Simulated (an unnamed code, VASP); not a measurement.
# Cross-check of InSe between VASP and the unnamed code, part 2 of 2

Wanted: the spread between two codes on one cell, functional and k mesh. The cell is taken from a series of runs on this material, whose earlier steps may have relaxed, scaled, displaced or heated it; both programs get it as it stands.

VASP 6.6.1 and the unnamed code.

So far: The starting structure; VASP: zone-centre phonons, PBEsol.

### 2. VASP: zone-centre phonons, PBEsol (continued)

Level of this step: PBEsol; plane waves and PAW (In_d, Se) (VASP).

Numbers of over 12 decimals in the logs are rounded to 6 here.

OUTCAR, selected parts (step 2):

```text
ion  position               nearest neighbor table
   1  0.333  0.665  0.363-   3 2.63   3 2.64   3 2.64   2 2.77
   2  0.333  0.665  0.282-   4 2.63   4 2.64   4 2.64   1 2.77
   3  0.667  0.335  0.401-   1 2.63   1 2.64   1 2.64
   4  0.667  0.335  0.244-   2 2.63   2 2.64   2 2.64

  LATTYP: Found a base centered orthorhombic cell.
 ALAT       =     3.9960860633
 B/A-ratio  =     1.7147302995
 C/A-ratio  =     8.5333397379

 Subroutine GETGRP returns: Found  4 space group operations
 (whereof  2 operations were pure point group operations)

The static configuration has the point symmetry C_1h.
 The point group associated with its full space group is C_2v.

 Found     25 irreducible k-points:

   k-points           NKPTS =     25   k-points in BZ     NKDIM =     25   number of bands    NBANDS=     25

   dimension x,y,z NGX =    30 NGY =   30 NGZ =  250
   dimension x,y,z NGXF=    60 NGYF=   60 NGZF=  500

   ENCUT  =  500.0 eV  36.75 Ry    6.06 a.u.   7.29  7.23 62.17*2*pi/ulx,y,z

   NELECT =      38.0000    total number of electrons

 k-points in reciprocal lattice and weights: Automatic mesh
   0.00000000  0.00000000  0.00000000       0.012
   0.11111111  0.00000000  0.00000000       0.049
   0.22222222  0.00000000  0.00000000       0.049
   0.33333333  0.00000000  0.00000000       0.049
   0.44444444  0.00000000  0.00000000       0.049
   0.00000000  0.11111111  0.00000000       0.025
   0.11111111  0.11111111  0.00000000       0.049
   0.22222222  0.11111111  0.00000000       0.049
   0.33333333  0.11111111  0.00000000       0.049
[...]
0.00000000  0.44444444  0.00000000       0.025
   0.11111111  0.44444444  0.00000000       0.025

 dipolmoment           0.000000      0.000000      0.000001 electrons x Angstroem

 average (electrostatic) potential at core
       1-103.9012       2-103.9013       3 -60.8986       4 -60.8986

  Total        0.1856205      0.5196924      0.0292130     -0.0000000      0.0000000      0.0000000
  in kB        0.6370112      1.7834773      0.1002530     -0.0000000      0.0000000      0.0000000
  external PRESSURE =       0.8402472 kB  Pullay stress =       0.0000000 kB

  energy-cutoff  :      500.00
  volume of cell :      466.86
      direct lattice vectors                 reciprocal lattice vectors
     3.996086063  0.000000000  0.000000000     0.250244861  0.145938321  0.000000000
    -1.998043032  3.426104926  0.000000000     0.000000000  0.291876642  0.000000000
     0.000000000  0.000000000 34.099960000     0.000000000  0.000000000  0.029325548

 POSITION                                       TOTAL-FORCE (eV/Angst)
 -----------------------------------------------------------------------------------
     -0.00000      2.27968     12.38606         0.000000     -0.000426     -0.019342
     -0.00000      2.27968      9.61394         0.000000     -0.000426      0.019342
      1.99804      1.14642     13.68025        -0.000000      0.000426      0.019692
      1.99804      1.14642      8.31975        -0.000000      0.000426     -0.019692
 -----------------------------------------------------------------------------------
    total drift:                                0.000000     -0.001135      0.000116

 Eigenvectors and eigenvalues of the dynamical matrix
 ----------------------------------------------------

   1 f  =    6.871920 THz    43.177546 2PiTHz  229.222575 cm-1    28.419964 meV
             X         Y         Z           dx          dy          dz
     -0.000000  2.279684 12.386058    -0.000000    0.006387    0.587878
     -0.000000  2.279684  9.613942    -0.000000    0.006387   -0.587878
      1.998043  1.146421 13.680249     0.000000   -0.007674   -0.392810
      1.998043  1.146421  8.319751     0.000000   -0.007674    0.392810

   2 f  =    6.182325 THz    38.844694 2PiTHz  206.220169 cm-1    25.568031 meV
             X         Y         Z           dx          dy          dz
     -0.000000  2.279684 12.386058    -0.000000    0.009080    0.180437
     -0.000000  2.279684  9.613942     0.000000   -0.009080    0.180437
      1.998043  1.146421 13.680249     0.000000   -0.012596   -0.683521
      1.998043  1.146421  8.319751    -0.000000    0.012596   -0.683521

   3 f  =    5.236606 THz    32.902564 2PiTHz  174.674364 cm-1    21.656851 meV
             X         Y         Z           dx          dy          dz
     -0.000000  2.279684 12.386058     0.450125   -0.000000    0.000000
     -0.000000  2.279684  9.613942     0.450125   -0.000000   -0.000000
      1.998043  1.146421 13.680249    -0.545333    0.000000   -0.000000
      1.998043  1.146421  8.319751    -0.545333    0.000000    0.000000

   4 f  =    5.235500 THz    32.895615 2PiTHz  174.637474 cm-1    21.652277 meV
             X         Y         Z           dx          dy          dz
     -0.000000  2.279684 12.386058     0.000000    0.450059   -0.009908
     -0.000000  2.279684  9.613942     0.000000    0.450059    0.009908
      1.998043  1.146421 13.680249    -0.000000   -0.545288    0.003144
      1.998043  1.146421  8.319751    -0.000000   -0.545288   -0.003144

   5 f  =    5.122056 THz    32.182825 2PiTHz  170.853388 cm-1    21.183111 meV
             X         Y         Z           dx          dy          dz
     -0.000000  2.279684 12.386058     0.000000   -0.435806    0.001733
     -0.000000  2.279684  9.613942    -0.000000    0.435806    0.001733
      1.998043  1.146421 13.680249    -0.000000    0.556621   -0.015589
      1.998043  1.146421  8.319751     0.000000   -0.556621   -0.015589

   6 f  =    5.119875 THz    32.169122 2PiTHz  170.780642 cm-1    21.174091 meV
             X         Y         Z           dx          dy          dz
     -0.000000  2.279684 12.386058    -0.435218   -0.000000    0.000000
     -0.000000  2.279684  9.613942     0.435218    0.000000    0.000000
      1.998043  1.146421 13.680249     0.557302    0.000000   -0.000000
      1.998043  1.146421  8.319751    -0.557302   -0.000000   -0.000000

   7 f  =    3.163887 THz    19.879288 2PiTHz  105.535911 cm-1    13.084779 meV
             X         Y         Z           dx          dy          dz
     -0.000000  2.279684 12.386058    -0.000000   -0.001580   -0.392812
     -0.000000  2.279684  9.613942    -0.000000   -0.001580    0.392812
      1.998043  1.146421 13.680249     0.000000    0.002443   -0.587954
      1.998043  1.146421  8.319751     0.000000    0.002443    0.587954

   8 f  =    1.049013 THz     6.591141 2PiTHz   34.991296 cm-1     4.338366 meV
             X         Y         Z           dx          dy          dz
     -0.000000  2.279684 12.386058    -0.557302    0.000000    0.000000
     -0.000000  2.279684  9.613942     0.557302   -0.000000    0.000000
      1.998043  1.146421 13.680249    -0.435218    0.000000   -0.000000
      1.998043  1.146421  8.319751     0.435218   -0.000000   -0.000000

   9 f  =    1.031081 THz     6.478476 2PiTHz   34.393174 cm-1     4.264208 meV
             X         Y         Z           dx          dy          dz
     -0.000000  2.279684 12.386058     0.000000    0.556766    0.000022
     -0.000000  2.279684  9.613942    -0.000000   -0.556766    0.000022
      1.998043  1.146421 13.680249     0.000000    0.435902   -0.000631
      1.998043  1.146421  8.319751    -0.000000   -0.435902   -0.000631

  10 f/i=    0.011982 THz     0.075284 2PiTHz    0.399670 cm-1     0.049553 meV
             X         Y         Z           dx          dy          dz
     -0.000000  2.279684 12.386058     0.545333    0.000000    0.000000
     -0.000000  2.279684  9.613942     0.545333    0.000000   -0.000000
      1.998043  1.146421 13.680249     0.450125    0.000000    0.000000
      1.998043  1.146421  8.319751     0.450125    0.000000   -0.000000

  11 f/i=    0.012240 THz     0.076909 2PiTHz    0.408298 cm-1     0.050622 meV
             X         Y         Z           dx          dy          dz
     -0.000000  2.279684 12.386058     0.000000   -0.545347   -0.000153
     -0.000000  2.279684  9.613942     0.000000   -0.545347    0.000153
      1.998043  1.146421 13.680249     0.000000   -0.450107   -0.000303
      1.998043  1.146421  8.319751     0.000000   -0.450107    0.000303

  12 f/i=    2.867381 THz    18.016284 2PiTHz   95.645525 cm-1    11.858528 meV
             X         Y         Z           dx          dy          dz
     -0.000000  2.279684 12.386058    -0.000000    0.001310   -0.683695
     -0.000000  2.279684  9.613942     0.000000   -0.001310   -0.683695
      1.998043  1.146421 13.680249     0.000000   -0.001899   -0.180431
      1.998043  1.146421  8.319751    -0.000000    0.001899   -0.180431

 ELASTIC MODULI CONTR FROM IONIC RELAXATION (kBar)
 Direction    XX          YY          ZZ          XY          YZ          ZX
 --------------------------------------------------------------------------------
 XX        -127.9330    -75.0770   -166.3439      0.0000      0.0000      0.0000
 YY         -75.0770   -128.7242   -165.9009      0.0000     -0.0000      0.0000
 ZZ        -166.3439   -165.9009   -384.1369      0.0000     -0.0000      0.0000
 XY           0.0000      0.0000      0.0000    -23.5798     -0.0000      0.0000
 YZ           0.0000     -0.0000     -0.0000     -0.0000    -76.0579      0.0000
 ZX           0.0000      0.0000      0.0000      0.0000      0.0000    -95.4718
 --------------------------------------------------------------------------------

 vacuum level on the upper side and lower side of the slab         2.300         2.300
```

The gap is read on the k-mesh alone, so it is an upper bound where the band edges lie off the mesh. Energies printed during the response cycles are not total energies of the cell. The PAW data sets were made with PBE, which is usual practice but a small mismatch for other functionals.

### 3. The unnamed code: zone-centre phonons, PBEsol

The unnamed code runs on its PAW soft_1 files.

The same cell, functional and mesh now go to the unnamed code, which takes its cutoff from its data sets.

input.yaml reads:

```yaml
crystal:
  lattice:
    - [3.9960860633, 0.0, 0.0]
    - [-1.9980430317, 3.4261049261, 0.0]
    - [0.0, 0.0, 34.09996]
  atoms:
    - { symbol: In, position: [0.3326932941, 0.6653865882, 0.3632279201] }
    - { symbol: In, position: [0.3326932941, 0.6653865882, 0.281934127] }
    - { symbol: Se, position: [0.6673067059, 0.3346134118, 0.4011808051] }
    - { symbol: Se, position: [0.6673067059, 0.3346134118, 0.243981242] }
  periodic: [true, true, false]
kpoints:
  mp_grid: { grid: [9, 9, 1] }
hamiltonian:
  xc: pbesol
  pseudopotentials: { kind: paw, paw: { folder: soft_1 }, xc_functional: pbe }
scf:
  occupations: { method: fixed }
output:
  eigenvalues: true
phonons:
  method: dfpt
```

The run is started by

```bash
$ dft run input.yaml --threads 4 --pin off --max-ram 16384MiB --backend cpu --events-out ev --progress --plain --runs-dir out
```

The program printed:

```text
Warning: crystal.symmetry: narrowed to the stabiliser of the run's FFT grids — unitary ops 4 → 2. A phonons.method: dfpt run fills in the rows of the dynamical matrix that it does not solve by its symmetry operations, which is exact only for operations that map its FFT grids onto themselves: filled in by any other, the frequencies could depend on the order in which like atoms are typed, or, by more than the grids' own error, on where the crystal sits among the grids' points. Excluded: 2 operations. The run can therefore solve more perturbations, solve them on more k-points, or both, and cost more. [rest of the remark cut]
Engine: dft, aarch64-unknown-linux-gnu
Pseudopotentials: kind: paw
Pseudopotential: In, paw, valence charge 13, recommended cutoff 420 eV (normal), soft_1/In.paw
Pseudopotential: Se, paw, valence charge 16, recommended cutoff 420 eV (normal), soft_1/Se.paw
Functional definition: PBEsol
  exchange = pbesol_x
  correlation = pbesol_c
Crystal: 4 atoms, lattice volume = 466.863 Å³
Basis set: ecut = 420 eV, 9233 PW (Γ), exchange–correlation on 54×54×480 points (8 copies of the dense FFT grid, shifted against one another)
Bands: 35, of which v1, the nominal top of the filled ones, is band 29 counted from 1 (28 counted from 0)
Symmetry: 4 space group operations
k-points: 25 of 81 (irreducible under 2 space group operations, time reversal used)
Non-local potential: In, projectors of the file, l = 0: 2, l = 1: 2, l = 2: 2, l = 3: 1
Non-local potential: Se, projectors of the file, l = 0: 2, l = 1: 2, l = 2: 3, l = 3: 1
PAW form: soft (Blöchl's): semilocal exchange-correlation on the pseudo side does not see the compensation charge
PAW frozen core: In, regenerated for the run's functional, and the local potential with it (the file was generated under x = pbe(κ = 0.804, μ = 0.219515), c = pbe(β = 0.066725))
PAW frozen core: Se, regenerated for the run's functional, and the local potential with it (the file was generated under x = pbe(κ = 0.804, μ = 0.219515), c = pbe(β = 0.066725))
PAW one-centre angular grid: In, 590 points (default); XC on 64 Gauss nodes
PAW one-centre angular grid: Se, 590 points (default); XC on 64 Gauss nodes
Initial density: superposition of atomic densities (neutral atoms: chi_scale 0, normalization atom)
Initial wavefunctions: pseudopotential atomic-orbital guess
Functional: x = pbesol(κ = 0.804, μ = 0.123457), c = pbesol(β = 0.046)
iter 1 solved again at ethr=2.97e-3 eV; its pass at ethr=3.10e-3 eV (dr2=1.72e0 eV) is discarded
SCF iter   1: F=—  HF=-21901.726272 eV  |F-HF|=—  |Δ(HF+E_count)|=         —  Δρ=1.44e-2  dr2=1.74e0  ethr=2.97e-3  ⟨swp⟩=1.0  Hψ=4672  notcnv=0  defer=85
preconditioner: auto → Resta (q_TF=auto, 1.927 Å⁻¹)  ε∞=1.6  [insulator: Δε(μ)=1.817 eV  Ē_g=13.611 eV  n_scr=62 (ndim 8)  ℏωp=10.6 eV  f_vac=0.732  ε∞_Penn≈1.6  vacuum switching on, ρ_ref=1.3e-2 e/Å³]
SCF iter   2: F=—  HF=-21901.351392 eV  |F-HF|=—  |Δ(HF+E_count)|=   3.75e-1  Δρ=7.44e-3  dr2=5.94e-1  ethr=2.97e-3  ⟨swp⟩=4.6  Hψ=1721  notcnv=0  defer=100
SCF iter   3: F=—  HF=-21901.276080 eV  |F-HF|=—  |Δ(HF+E_count)|=   7.53e-2  Δρ=4.19e-3  dr2=1.58e-1  ethr=1.02e-3  ⟨swp⟩=4.5  Hψ=1793  notcnv=0  defer=100
SCF iter   4: F=—  HF=-21901.256269 eV  |F-HF|=—  |Δ(HF+E_count)|=   1.98e-2  Δρ=1.80e-3  dr2=1.93e-2  ethr=2.72e-4  ⟨swp⟩=3.4  Hψ=1209  notcnv=0  defer=100
SCF iter   5: F=—  HF=-21901.253549 eV  |F-HF|=—  |Δ(HF+E_count)|=   2.72e-3  Δρ=4.23e-4  dr2=9.07e-4  ethr=3.34e-5  ⟨swp⟩=3.1  Hψ=1394  notcnv=0  defer=100
SCF iter   6: F=—  HF=-21901.253686 eV  |F-HF|=—  |Δ(HF+E_count)|=   1.37e-4  Δρ=1.05e-4  dr2=3.60e-5  ethr=1.56e-6  ⟨swp⟩=3.3  Hψ=1990  notcnv=0  defer=100
SCF iter   7: F=—  HF=-21901.253693 eV  |F-HF|=—  |Δ(HF+E_count)|=   7.32e-6  Δρ=3.25e-5  dr2=2.97e-6  ethr=6.21e-8  ⟨swp⟩=3.1  Hψ=1788  notcnv=0  defer=100
SCF iter   8: F=—  HF=-21901.253731 eV  |F-HF|=—  |Δ(HF+E_count)|=   3.78e-5  Δρ=5.26e-6  dr2=1.84e-7  ethr=5.11e-9  ⟨swp⟩=2.8  Hψ=1720  notcnv=0  defer=99
SCF iter   9: F=—  HF=-21901.253731 eV  |F-HF|=—  |Δ(HF+E_count)|=   1.55e-7  Δρ=3.00e-6  dr2=3.69e-8  ethr=3.17e-10  ⟨swp⟩=3.0  Hψ=1976  notcnv=0  defer=99
SCF iter  10: F=—  HF=-21901.253731 eV  |F-HF|=—  |Δ(HF+E_count)|=   2.52e-9  Δρ=9.10e-7  dr2=3.54e-9  ethr=6.36e-11  ⟨swp⟩=2.8  Hψ=1746  notcnv=0  defer=99
SCF iter  11: F=—  HF=-21901.253731 eV  |F-HF|=—  |Δ(HF+E_count)|=   1.47e-9  Δρ=1.52e-7  dr2=1.54e-10  ethr=6.10e-12  ⟨swp⟩=2.9  Hψ=1912  notcnv=0  defer=99
SCF iter  12: F=-21901.253731 eV  HF=-21901.253731 eV  |F-HF|=2.26e-10  |Δ(HF+E_count)|=  2.11e-10  Δρ=5.09e-8  dr2=4.73e-11  ethr=1.00e-12  ⟨swp⟩=25.8  Hψ=7856  notcnv=0
SCF 1 converged in 12 iterations: F = -21901.253731 eV  dr2 = 4.73e-11
  greatest PAW one-centre occupation: 1.000 electrons in one spin orbital (limit 2), on the Se atom at site 2 (counted from 0), in its partial waves of l = 2
DFPT response loops at Γ: preconditioner auto → none (the input reference at scf.mixing.eps_inf says where Resta's filter doesn't serve); β = 0.50; Broyden in place of MSR1
SCF converged after 12 iterations
Free energy (F): -21901.253731 eV
Harris-Foulkes:  -21901.253731 eV  (|F-HF|=2.26e-10)
Internal energy: -21901.253731 eV  (E = F + TS)
E sigma→0 (E₀):  -21901.253731 eV
Fermi energy:    -6.032777 eV
--- Per-component energies (eV) ---
  E_band       = -1636.871015
  E_kinetic    = 658.959092
  E_local      = -140332.975225  (includes V_loc(G=0)·N_el)
  E_nonlocal   = -48.297506
  E_hartree    = 69689.070108
  E_xc         = -451.723624
  E_vxc        = -358.815794  (∫ρ·V_xc dr)
  E_paw        = -12449.071103  (= ΣΔE_a)
  E_vpaw       = -933.880245  (= ΣTr[D̂ρ^β])
  E_aug_tail   = -0.000465  (compensation charges beyond the density's cutoff)
  E_ewald      = 61030.296283
  E_core_change = 2.488711  (= ΣΔE_core)
  E_smearing   = -0.000000  (= −TS)
  E_closure    = -0.000000  (closes the sum)
  Σ components = -21901.253731   (vs F -21901.253731, Δ=0.00e0)
--- Band table (eV; the first three rows and the last of 25) ---
  k-point 0: bands = [... 25 lower, -6.3832, -6.3664, -6.3079, -6.1140, -4.3016, -3.1309, -0.8718 (-0.8718°), -0.8065 (-0.8065°), ... 2 higher]
  k-point 1: bands = [... 25 lower, -6.9784, -6.6069, -6.5101, -6.0472, -3.7104, -2.5248, -1.4507 (-1.4507°), -0.7534 (-0.7534°), ... 2 higher]
  k-point 2: bands = [... 25 lower, -7.7107, -6.9727, -6.8377, -6.0551, -3.1721, -2.9155, -1.1477 (-1.1477°), -1.0137 (-1.0137°), ... 2 higher]
  k-point 24: bands = [... 25 lower, -8.3183, -8.0294, -7.5714, -6.4624, -2.9548, -2.7978, -1.9119, -0.6033, ... 2 higher]
  ° read free of the cell's end (the report's vacuum.weakly_bound_levels)
--- Phonons (Γ-DFPT): 12 representative perturbations + reference, on 25 of 81 k-points (Σ response iterations 44) ---
  ASR residual: 7.506e-5 → 0.000e0 eV/Å²; symmetrization residual: 3.730e-5 eV/Å²
  The last average, over the group as it would stand without the narrowing to the FFT grids, took up to 3.843e-6 eV/Å² of the zone centre's force constants
  ASR residual per site (eV/Å²): 3.38e-5 3.56e-5 6.88e-5 7.51e-5
  Γ frequencies (cm⁻¹): 0.00 0.00 0.00 36.15 36.39 106.33 170.56 170.71 174.54 174.58 201.18 228.35
  non-analytic LO–TO correction: not included (Born effective charges unavailable; polar crystals: no LO–TO splitting at Γ)
```

Run time: 3 min. Hardware: 4 threads of Arm Neoverse V1, shared host; peak memory 1.9 GiB.

### 4. Comparison

Known differences besides the potentials themselves: fixed occupations in the unnamed code, narrow Gaussian smearing in VASP; the unnamed code cuts the interaction across the vacuum, VASP repeats the sheet with a dipole correction (LDIPOL); the data sets hold 58 valence electrons in the unnamed code (on its PAW soft_1 files) and 38 in VASP; the cutoff is 420 eV in the unnamed code and 500 eV in VASP; the unnamed code makes its cores anew for this functional, VASP keeps those of its PBE data sets. Total energies have different zeros and are not compared.

Compared:

```csv
quantity,unnamed code,VASP,difference
frequency 1 of the sorted lists (cm⁻¹),0.0,-95.6,+95.6
```

That frequency is where the two lists differ most. Here are all the zone-centre modes by rising frequency (cm⁻¹; imaginary ones negative). Three are rigid translations and should lie at zero:

```csv
program,modes
unnamed code,"0.0, 0.0, 0.0, 36.1, 36.4, 106.3, 170.6, 170.7, 174.5, 174.6, 201.2, 228.3"
VASP,"-95.6, -0.4, -0.4, 34.4, 35.0, 105.5, 170.8, 170.9, 174.6, 174.7, 206.2, 229.2"
```

Not compared: the zone-centre modes one by one (VASP has an acoustic mode far from zero). Where the cell holds vacuum, a pressure given here is an average over it and none of the material.

### 5. What came out

| Quantity | Value |
| --- | --- |
| difference in frequency 1 of the sorted lists (zone-centre phonons, PBEsol) | 96 cm⁻¹ |

The difference in frequency 1 of the sorted lists is 96 cm⁻¹ (zone-centre phonons, PBEsol). The data sets hold unlike numbers of valence electrons (58 in the unnamed code and 38 in VASP), so part of the differences may come from the potentials. What causes the difference of the zone-centre phonons, PBEsol pair stays open here. How closely two codes agree says nothing of how well the functional describes the real material.

### Correction: the dipole correction in a response run

The input of VASP's phonon run of InSe at PBEsol combines linear response (IBRION = 8) with the dipole correction (LDIPOL). VASP doesn't warn of that, but in this version the combination can spoil the modes that move atoms along the normal. The modes show it: a free slab can be moved in any direction at no cost, so three of them must be zero, yet only two lie within 10 cm⁻¹ of zero.

The rerun leaves the dipole correction out. Changes to INCAR:

```diff
-LDIPOL = .TRUE.
-IDIPOL = 3
-DIPOL = 0.5 0.5 0.323
-LVHAR = .TRUE.
-KPAR = 2
+KPAR = 8
```

KPAR shares the k points among the ranks. The runs side by side:

| run | LDIPOL |
| --- | --- |
| first run | on |
| rerun | off |
| finite displacements | on |

The modes in cm⁻¹, with imaginary ones negative and each column sorted, so that a row need not be the same vibration throughout:

| no. | first run | rerun | finite displacements | unnamed code, unchanged |
| --- | --- | --- | --- | --- |
| 1 | -95.6 | -0.4 | -0.3 | 0.0 |
| 2 | -0.4 | -0.4 | -0.2 | 0.0 |
| 3 | -0.4 | -0.2 | -0.2 | 0.0 |
| 4 | 34.4 | 34.5 | 35.2 | 36.1 |
| 5 | 35.0 | 35.0 | 35.3 | 36.4 |
| 6 | 105.5 | 106.5 | 106.5 | 106.3 |
| 7 | 170.8 | 170.8 | 170.8 | 170.6 |
| 8 | 170.9 | 170.8 | 170.9 | 170.7 |
| 9 | 174.6 | 174.6 | 174.7 | 174.5 |
| 10 | 174.7 | 174.7 | 174.7 | 174.6 |
| 11 | 206.2 | 201.5 | 201.7 | 201.2 |
| 12 | 229.2 | 229.0 | 228.9 | 228.3 |

Finite displacements (IBRION = 6) are an independent check, and do work with the dipole correction. Row by row, the rerun and that check differ by at most 0.8 cm⁻¹. The first run was on 2 MPI ranks of Intel Xeon Platinum 8375C at 2.90GHz (Ice Lake), shared host. The new runs used another build of VASP 6.6.1, on 8 MPI ranks of AMD EPYC (Zen 4) in a virtual machine, shared host.

Row by row, the first run and the rerun differ most at no. 1 (-95.6 against -0.4 cm⁻¹). Row by row, the rerun and the unnamed code differ by at most 1.7 cm⁻¹. The new values replace the first ones. The other numbers above are still those of the first settings.

[Lines on the potential files, build, host, timing and source positions are cut from VASP's logs without a mark.]

[Logs are printed without paths, hosts, clocks, repeated set-up lines and the standing remarks that a program may print on its own settings, such as how far it seeks lower states.]

[Hosts, paths, dates, database ids (printed as entryN), source tags and the programs' standing remarks are cut or masked in the printed files.]

[VASP runs that did not converge can be left out without a line of their own.]
